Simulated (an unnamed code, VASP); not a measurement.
Os in VASP and in the unnamed code

File INCAR:

```
ALGO = Normal
EDIFF = 1E-6
EDIFFG = -0.01
ENCUT = 600
GGA = CA
IBRION = 2
ISIF = 3
ISMEAR = -1
LASPH = True
LCHARG = False
LREAL = False
LWAVE = False
NELM = 100
NSW = 80
PREC = Accurate
SIGMA = 0.1
```

KPOINTS

```
k-points
0
Gamma
  13 13 4
```

Contents of POSCAR:

```
Os
1.0
    2.7047363762      0.0000000000      0.0000000000
   -1.3523681881      2.3423704123      0.0000000000
    0.0000000000      0.0000000000      8.8336690046
Os
4
Direct
    0.0000000000      0.0000000000      0.0000000000
    0.0000000000      0.0000000000      0.5000000000
    0.3333333333      0.6666666667      0.2500000000
    0.6666666667      0.3333333333      0.7500000000
```

Input for the unnamed code:

```yaml
crystal:
  lattice:
    - [2.7047363762, 0.0, 0.0]
    - [-1.3523681881, 2.3423704123, 0.0]
    - [0.0, 0.0, 8.8336690046]
  atoms:
    - { symbol: Os, position: [0.0, 0.0, 0.0] }
    - { symbol: Os, position: [0.0, 0.0, 0.5] }
    - { symbol: Os, position: [0.3333333333, 0.6666666667, 0.25] }
    - { symbol: Os, position: [0.6666666667, 0.3333333333, 0.75] }
hamiltonian:
  xc: lda
  pseudopotentials:
    kind: paw
    paw:
      Os: "pseudopotentials/Os.paw"
basis:
  ecutwfc: 420
  fft_grid_basis: typed
kpoints:
  mp_grid: { grid: [13, 13, 4], shift: [0, 0, 0] }
magnetization:
  spin_polarized: false
scf:
  occupations: { method: fermi_dirac, width: 0.1 }
relax:
  max_steps: 60
  f_tol: 0.01
  cell: {}
output:
  write_density: true
  write_potential: true
  elf: true
  volumetric_format: npy
```

Alike in both runs: task relaxation of cell and atoms; functional LDA; k mesh 13 × 13 × 4; occupations fermi-dirac, width 0.1 eV; no spin polarisation.

```csv
,VASP,unnamed code
version,VASP 6.6.1,unnamed code
potentials or method,"VASP PAW LDA potentials, release 64 (Os), cutoff 600 eV","plane waves (420 eV) with PAW, scalar-relativistic"
valence electrons in the cell,32,64
```

```tsv
	VASP	unnamed code	unnamed code less VASP
relaxed volume (Å³/atom)	13.79	13.75	-0.039
relaxed cell length with the largest relative difference (Å)	2.707	2.705	-0.0027
```

The unnamed code warns that its potentials were made for another functional, while VASP's fit it. LDA's correlation is that of Perdew and Zunger in VASP and of Perdew and Wang (1992) in the unnamed code. VASP's potentials hold 32 valence electrons a cell and the unnamed code's 64, so a difference there can come from the potentials and not from the codes.

Neither program's run includes spin-orbit coupling. Noted on VASP's run: too few bands were computed for a metal, which may touch its energy and stress.

Wall times: unnamed code, 6.6 s on 2 threads (processor not recorded). Each time covers all that its run computed. Some hosts were shared with other jobs. The unnamed code was a development build.

A second look at the settings:

The output of the VASP run above holds a warning:

```
Your highest band is occupied at some k-points! Unless you are
performing a calculation for an insulator or semiconductor, without
unoccupied bands, you have included TOO FEW BANDS!! Please increase
the parameter NBANDS in file INCAR to ensure that the highest band
is unoccupied at all k-points. It is always recommended to include
a few unoccupied bands to accelerate the convergence of
molecular-dynamics runs (even for insulators or semiconductors),
since the presence of unoccupied bands improves wavefunction
prediction and helps to suppress 'band-crossings'.
```

With 20 bands the highest one wasn't always empty. A run without an empty band can't tell whether further states should be occupied, and if they should, its results are off.

The run was repeated with this line in the INCAR, all else as before:

```
NBANDS = 28
```

The warning no longer appears.

|  | first run | second run |
| --- | --- | --- |
| relaxed volume per atom (Å³) | 13.79 | 13.79 |
| relaxed length of the first cell vector (Å) | 2.707 | 2.707 |

Here the values hardly move, which could only be known by checking.

Both runs used VASP 6.6.1, the later one in a build with local bug fixes.

The VASP run was started with:

```sh
cat potpaw_LDA.64/Os/POTCAR > POTCAR
mpirun -np 1 vasp_std > vasp.out
```
